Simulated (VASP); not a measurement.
# Al4Cu (I-43m) in VASP: notebook

Runs on Al4Cu. Level: PBE. Tasks: single point, relaxation of cell and atoms.

All numbers are computed with VASP 6.6.1; they aren't measurements. Logs are shortened: lines on timing, memory, paths and dates and some standing lists are left out, and cuts for length are marked.

**1. The cell of the first run**

Symmetry: I-43m, No. 217, cubic system. The conventional cell has a = 5.741 Å, b = 5.741 Å, c = 5.741 Å, α = 90.00°, β = 90.00°, γ = 90.00°. Al (site symmetry 3m) has 1 Cu at 1.74 Å within 2.3 Å. Within 2.3 Å of Cu (site symmetry -43m) lie 4 Al at 1.74 Å.

The cell was built from a structure type or drawn by symmetry, and may not be a known phase.

**2. Single point, PBE**

INCAR

```
SYSTEM = Al4Cu
PREC     = Accurate       ! precision mode
ENCUT    = 520            ! plane-wave cutoff, eV
EDIFF    = 1E-6           ! SCF threshold, eV
ISMEAR   = 0              ! smearing method
SIGMA    = 0.1            ! smearing width, eV
LREAL    = .FALSE.        ! projectors in reciprocal space
LASPH    = .TRUE.         ! aspherical terms in the spheres
NELM     = 80             ! most SCF steps
ALGO     = Normal         ! electronic algorithm
ISIF     = 2              ! what is computed and relaxed
LWAVE    = .FALSE.        ! write WAVECAR
LCHARG   = .FALSE.        ! write CHGCAR
GGA      = PE             ! functional
NBANDS   = 20             ! bands
```

KPOINTS

```
regular mesh
0
G
  4 4 4
  0 0 0
```

POSCAR

```
Al4Cu
1.0
   -2.8707435300      2.8707435300      2.8707435300
    2.8707435300     -2.8707435300      2.8707435300
    2.8707435300      2.8707435300     -2.8707435300
Al Cu
4 1
Direct
    0.3495999900      0.3495999900      0.3495999900
    0.6504000100      0.0000000000      0.0000000000
    0.0000000000      0.0000000000      0.6504000100
    0.0000000000      0.6504000100      0.0000000000
    0.0000000000      0.0000000000      0.0000000000
```

Potentials or basis: VASP PAW PBE potentials, release 64 (Al, Cu).

The run is started by

```sh
$ cat potpaw_PBE.64/Al/POTCAR potpaw_PBE.64/Cu/POTCAR > POTCAR
$ mpirun -np 1 vasp_std > vasp.out
```

OUTCAR:

```text
SYSTEM = Al4Cu
   PREC = Accurate
   ENCUT = 520
   EDIFF = 1E-6
   ISMEAR = 0
   LREAL = .FALSE.
   LASPH = .TRUE.
   NELM = 80
   ISIF = 2
   GGA = PE

 ion  position               nearest neighbor table
   1  0.350  0.350  0.350-   5 1.74   4 2.84   2 2.84   3 2.84   3 3.12   4 3.12   2 3.12   3 3.12
                             2 3.12   4 3.12
   2  0.650  0.000  0.000-   5 1.74   1 2.84   4 2.84   3 2.84   3 3.12   4 3.12   1 3.12   3 3.12
                             4 3.12   1 3.12
   3  0.000  0.000  0.650-   5 1.74   2 2.84   4 2.84   1 2.84   4 3.12   2 3.12   1 3.12   2 3.12
                             4 3.12   1 3.12
   4  0.000  0.650  0.000-   5 1.74   1 2.84   3 2.84   2 2.84   3 3.12   2 3.12   2 3.12   3 3.12
                             1 3.12   1 3.12
   5  0.000  0.000  0.000-   1 1.74   2 1.74   3 1.74   4 1.74

  LATTYP: Found a body centered cubic cell.
 ALAT       =     5.7414870600

  Lattice vectors:

 A1 = (  -2.8707435300,   2.8707435300,   2.8707435300)
 A2 = (   2.8707435300,  -2.8707435300,   2.8707435300)
 A3 = (   2.8707435300,   2.8707435300,  -2.8707435300)

Analysis of symmetry for initial positions (statically):
=====================================================================
 Subroutine PRICEL returns:
 Original cell was already a primitive cell.

 Routine SETGRP: Setting up the symmetry group for a
 body centered cubic supercell.

 Subroutine GETGRP returns: Found 24 space group operations
 (whereof 24 operations were pure point group operations)
 out of a pool of 48 trial point group operations.

The static configuration has the point symmetry T_d .

Analysis of symmetry for dynamics (positions and initial velocities):
=====================================================================
 Subroutine PRICEL returns:
 Original cell was already a primitive cell.

 Routine SETGRP: Setting up the symmetry group for a
 body centered cubic supercell.

 Subroutine GETGRP returns: Found 24 space group operations
 (whereof 24 operations were pure point group operations)
 out of a pool of 48 trial point group operations.

The dynamic configuration has the point symmetry T_d .

 Subroutine INISYM returns: Found 24 space group operations
 (whereof 24 operations are pure point group operations),
 and found     1 'primitive' translations

----------------------------------------------------------------------------------------
[... 82 lines left out ...]
   EDIFF  = 0.1E-05   stopping-criterion for ELM
   LREAL  =      F    real-space projection
   EDIFFG = 0.1E-04   stopping-criterion for IOM
   NSW    =      0    number of steps for IOM
   IBRION =     -1    ionic relax: 0-MD 1-quasi-New 2-CG
   NFREE  =      0    steps in history (QN), initial steepest desc. (CG)
   ISIF   =      2    stress and relaxation
   ISYM   =      2    0-nonsym 1-usesym 2-fastsym
   POTIM  = 0.5000    time-step for ionic-motion
   TEBEG  =    0.0;   TEEND  =   0.0 temperature during run
   PSTRESS=    0.0 pullay stress
   NELECT =      23.0000    total number of electrons
   NUPDOWN=      -1.0000    fix difference up-down
   EMIN   =  10.00;   EMAX   =-10.00  energy-range for DOS
   EFERMI =   0.00;   METHOD = LEGACY
   ISMEAR =     0;   SIGMA  =   0.10  broadening in eV -4-tet -1-fermi 0-gaus
   EFERMI_NEDOS =   21; number of points for ismear=-14 and -15
   IALGO  =     38    algorithm
   IMIX   =      4    mixing-type and parameters
     AMIX     =   0.40;   BMIX     =  1.00
     AMIX_MAG =   1.60;   BMIX_MAG =  1.00
  volume/ion in A,a.u.               =      18.93       127.72
  Fermi-wavevector in a.u.,A,eV,Ry     =   1.021652  1.930643 14.201395  1.043773
  Thomas-Fermi vector in A             =   2.155289
   LORBIT       =      0    0 simple, 1 ext, 2 COOP (PROOUT), +10 PAW based schemes
   GGA     = PE    functional components
   LHFCALC =     F    Hartree Fock is set to
   AEXX    =    0.0000 exact exchange contribution
   IVDW    =     0    specifies the selected vdW correction
   LEPSILON=     F    determine dielectric tensor
   LRPA    =     F    only Hartree local field effects (RPA)
 non-spin polarized calculation
 Gauss-broadening in eV      SIGMA  =   0.10
  energy-cutoff  :      520.00
  volume of cell :       94.63
 maximum number of plane-waves:      2556
 NGX is ok and might be reduce to    40
   NGX = 19   NGY = 19   NGZ = 19

 number of electron      22.9999996 magnetization

 Free energy of the ion-electron system (eV)
  ---------------------------------------------------
  ext. energy  EPLUGINS =         0.00000000
  ---------------------------------------------------
  free energy    TOTEN  =        -3.93523097 eV

  energy without entropy =       -3.91695842  energy(sigma->0) =       -3.92609469

 E-fermi :   6.2163     XC(G=0):  -9.5013

 val. band max:        6.1255066306   @ k =  -0.2500   0.2500   0.2500
 cond. band min:       6.2297718387   @ k =  -0.2500   0.2500   0.2500
 fundamental gap:      0.1042652081
 Fermi energy:         6.2162957852

 k-point     1 :       0.0000    0.0000    0.0000
  band No.  band energies     occupation
      1      -4.3203      2.00000
      2      -2.2087      2.00000
      3      -2.2087      2.00000
      4      -2.2087      2.00000
      5      -2.0596      2.00000
      6      -2.0596      2.00000
[... 173 lines left out ...]
     19      12.4478      0.00000
     20      15.7339      0.00000

------------------------ aborting loop because EDIFF is reached ----------------------------------------

  FORCE on cell =-STRESS in cart. coord.  units (eV):
  Direction    XX          YY          ZZ          XY          YZ          ZX
  --------------------------------------------------------------------------------------
  -------------------------------------------------------------------------------------
  Total       28.7774042     28.7774042     28.7774042     -0.0000000      0.0000000     -0.0000000
  in kB      487.2131755    487.2131755    487.2131755     -0.0000000      0.0000000     -0.0000000
  external PRESSURE =     487.2131755 kB  Pullay stress =       0.0000000 kB

 VOLUME and BASIS-vectors are now :
 -----------------------------------------------------------------------------
  energy-cutoff  :      520.00
  volume of cell :       94.63
      direct lattice vectors                 reciprocal lattice vectors
    -2.870743530  2.870743530  2.870743530     0.000000000  0.174170905  0.174170905
     2.870743530 -2.870743530  2.870743530     0.174170905  0.000000000  0.174170905
     2.870743530  2.870743530 -2.870743530     0.174170905  0.174170905  0.000000000

 POSITION                                       TOTAL-FORCE (eV/Angst)
 -----------------------------------------------------------------------------------
      1.00361      1.00361      1.00361         8.398039      8.398039      8.398039
     -1.86713      1.86713      1.86713         8.398039     -8.398039     -8.398039
      1.86713      1.86713     -1.86713        -8.398039     -8.398039      8.398039
      1.86713     -1.86713      1.86713        -8.398039      8.398039     -8.398039
      0.00000      0.00000      0.00000        -0.000000      0.000000      0.000000
 -----------------------------------------------------------------------------------
    total drift:                                0.000008      0.000008      0.000008

  FREE ENERGIE OF THE ION-ELECTRON SYSTEM (eV)
  ---------------------------------------------------
  free  energy   TOTEN  =        -3.9352309651 eV

  energy  without entropy=       -3.9169584174  energy(sigma->0) =       -3.92609469
```

OSZICAR:

```text
N       E                     dE             d eps       ncg     rms          rms(c)
DAV:   1     0.118944916381E+03    0.11894E+03   -0.89187E+03   320   0.105E+03
DAV:   2     0.251281142300E+01   -0.11643E+03   -0.11102E+03   324   0.229E+02
DAV:   3    -0.510275032036E+01   -0.76156E+01   -0.74477E+01   424   0.632E+01
DAV:   4    -0.535039957798E+01   -0.24765E+00   -0.24736E+00   396   0.985E+00
DAV:   5    -0.536422335835E+01   -0.13824E-01   -0.13823E-01   460   0.282E+00    0.847E+00
DAV:   6    -0.428436891823E+01    0.10799E+01   -0.33980E+00   408   0.370E+01    0.236E+00
DAV:   7    -0.403141464050E+01    0.25295E+00   -0.13813E+00   436   0.219E+01    0.237E+00
DAV:   8    -0.394633589197E+01    0.85079E-01   -0.23328E-01   420   0.993E+00    0.578E-01
DAV:   9    -0.393576856303E+01    0.10567E-01   -0.36736E-02   500   0.332E+00    0.117E-01
DAV:  10    -0.393522900523E+01    0.53956E-03   -0.38755E-03   436   0.104E+00    0.721E-02
DAV:  11    -0.393523367155E+01   -0.46663E-05   -0.12939E-04   400   0.766E-02    0.523E-02
DAV:  12    -0.393522890643E+01    0.47651E-05   -0.35485E-05   448   0.113E-01    0.134E-02
DAV:  13    -0.393523083133E+01   -0.19249E-05   -0.27400E-06   280   0.244E-02    0.996E-04
DAV:  14    -0.393523096510E+01   -0.13376E-06   -0.36434E-07   212   0.465E-03
   1 F= -.39352310E+01 E0= -.39260947E+01  d E =-.182725E-01
```

Wall time 24 s (1 thread of Intel Xeon Platinum 8259CL at 2.50GHz (Skylake/Cascade Lake), shared host); peak memory 0.23 GiB.

What came out:

```yaml
Free_energy: -3.9352 eV
Pressure: 48.7 GPa
Largest_force: 14.546 eV/Å
Band_gap_on_the_k_mesh: zero (an odd number of electrons rules out a gap without spin polarisation)
```

Forces in eV/Å, atoms in the order of the input:
```
Al   8.398  8.398  8.398
Al   8.398 -8.398 -8.398
Al  -8.398 -8.398  8.398
Al  -8.398  8.398 -8.398
Cu   0.000  0.000  0.000
```

Levels at points of the mesh, in eV from the Fermi level:
```csv
k point,band 7,band 8,band 9,band 10,band 11,band 12,band 13,band 14,band 15,band 16
"(0.00, 0.00, 0.00)",-3.19,-3.19,-3.19,-2.21,-0.73,-0.73,-0.73,0.29,0.29,0.29
"(0.50, 0.00, 0.00)",-7.14,-4.57,-3.41,-2.63,-2.22,1.05,1.34,1.84,2.46,3.53
"(0.50, 0.50, 0.50)",-6.00,-6.00,-6.00,-2.87,-2.87,2.47,2.47,2.47,3.12,3.39
```

Caveat: the k points lie up to 0.39 Å⁻¹ apart, too coarse for converged energies and pressures of a metal; atoms lie so close that the PAW spheres overlap strongly, which falsifies energies and pressures; forces of over 1 eV/Å act on the atoms, so gaps and moduli don't describe the material at rest.

**3. Relaxation of cell and atoms, PBE**

INCAR

```
PREC     = Accurate       # precision mode
ENCUT    = 600            # plane-wave cutoff, eV
EDIFF    = 1E-6           # SCF threshold, eV
ISMEAR   = 0              # smearing method
SIGMA    = 0.1            # smearing width, eV
LREAL    = F              # projectors in reciprocal space
LASPH    = T              # aspherical terms in the spheres
NELM     = 60             # most SCF steps
ALGO     = Normal         # electronic algorithm
ISIF     = 3              # what is computed and relaxed
LWAVE    = F              # write WAVECAR
LCHARG   = F              # write CHGCAR
GGA      = PE             # functional
IBRION   = 2              # ionic algorithm
NSW      = 90             # ionic steps
EDIFFG   = -0.04          # ionic threshold
```

KPOINTS

```
Automatic mesh
0
Gamma
  4 4 4
```

POSCAR is that of step 2.

Potentials or basis: VASP PAW PBE potentials, release 64 (Al, Cu).

The run is started by

```sh
$ cat potpaw_PBE.64/Al/POTCAR potpaw_PBE.64/Cu/POTCAR > POTCAR
$ mpirun -np 1 vasp_std > vasp.out
```

Run time: 5.3 min. Hardware: 1 thread of Intel Xeon Platinum 8259CL at 2.50GHz (Skylake/Cascade Lake), shared host; peak memory 0.26 GiB.

The run converged. Its results:

```
Free energy                           : -17.9707 eV
Relaxed volume                        : 18.45 Å³/atom
Relaxed cell                          : a = 4.930 Å, b = 4.930 Å, c = 4.930 Å, α = 109.47°, β = 109.47°, γ = 109.47°
Space group after relaxing (to 0.1 Å) : Im-3m (No. 229)
Energy gained by relaxing             : 2807.0 meV/atom
Ionic steps                           : 16
Pressure after relaxing               : 0.2 GPa
Largest force after relaxing          : 0.040 eV/Å
```

Forces in eV/Å, atoms in the order of the input:
```
Al   0.023  0.023  0.023
Al   0.023 -0.023 -0.023
Al  -0.023 -0.023  0.023
Al  -0.023  0.023 -0.023
Cu   0.000  0.000  0.000
```

Step by step:
```
step  energy change (eV)  largest force (eV/Å)  pressure (GPa)  volume (Å³)
   1              0.0000               14.5459           48.73        94.63
   2             -8.1229                0.0325           -7.97       197.39
   3            -11.3025                0.8274           -8.09       137.18
   4            -11.3608                0.9700           -7.63       134.77
   5            -11.4101                1.5156           -5.65       127.64
   6            -11.4176                1.4134           -5.98       128.78
   7            -12.2953                1.5495           -4.78       115.14
   8            -13.2287                1.3734           15.24        80.07
   9            -13.3692                1.6951            3.19        91.61
  10            -13.4150                1.6198            6.85        87.10
  11            -13.8634                0.5690            5.83        86.55
  12            -13.9239                0.0076            5.88        86.23
  13            -14.0263                0.0574           -0.46        92.69
  14            -14.0268                0.0539            0.15        92.10
  15            -14.0269                0.0546            0.03        92.22
  16            -14.0351                0.0398            0.17        92.24
```

Final structure:
```
Al Cu
1.0
    -2.84629    2.84629    2.84629
     2.84629   -2.84629    2.84629
     2.84629    2.84629   -2.84629
Al Cu
4 1
Direct
  0.49892 0.49892 0.49892
  0.50108 0.00000 0.00000
  0.00000 0.00000 0.50108
  0.00000 0.50108 0.00000
  0.00000 0.00000 0.00000
```

Levels at points of the mesh, in eV from the Fermi level:
| k point | band 9 | band 10 | band 11 | band 12 | band 13 | band 14 |
| --- | --- | --- | --- | --- | --- | --- |
| (0.00, 0.00, 0.00) | -2.34 | -0.88 | -0.88 | -0.88 | -0.40 | -0.40 |
| (0.50, 0.00, 0.00) | -2.77 | -2.19 | -2.19 | 0.29 | 1.48 | 2.07 |
| (0.50, 0.50, 0.50) | -4.81 | -2.98 | -2.98 | 2.43 | 2.43 | 2.43 |

Caveat: the k points lie up to 0.39 Å⁻¹ apart in the final cell; the highest band isn't always empty, so the run may have too few bands.

The «fundamental gap» in VASP's log is the distance between the sampled levels on either side of the Fermi energy, which even a metal has on a finite mesh.

A closer look at the VASP input:

The output of one of the VASP runs behind these results (Al4Cu, PBE, 4×4×4 mesh) holds a warning:

```
Your highest band is occupied at some k-points! Unless you are
performing a calculation for an insulator or semiconductor, without
unoccupied bands, you have included TOO FEW BANDS!! Please increase
the parameter NBANDS in file INCAR to ensure that the highest band
is unoccupied at all k-points. It is always recommended to include
a few unoccupied bands to accelerate the convergence of
molecular-dynamics runs (even for insulators or semiconductors),
since the presence of unoccupied bands improves wavefunction
prediction and helps to suppress 'band-crossings'.
```

With 15 bands the highest one wasn't always empty. A run without an empty band can't tell whether further states should be occupied, and if they should, its results are off.

So the calculation was run again with this line in the INCAR, and nothing else changed:

```
NBANDS = 21
```

The warning no longer appears.

|  | first run | second run |
| --- | --- | --- |
| energy per atom, σ → 0 (eV) | -3.5934 | -3.5945 |
| relaxed volume per atom (Å³) | 18.45 | 18.51 |
| relaxed length of the first cell vector (Å) | 4.930 | 4.936 |

Here the values hardly move, which could only be known by checking.

Both runs used VASP 6.6.1, the later one in a build with local bug fixes. The second took 206 s on one core of an Intel Xeon 6975P-C, on a shared host.
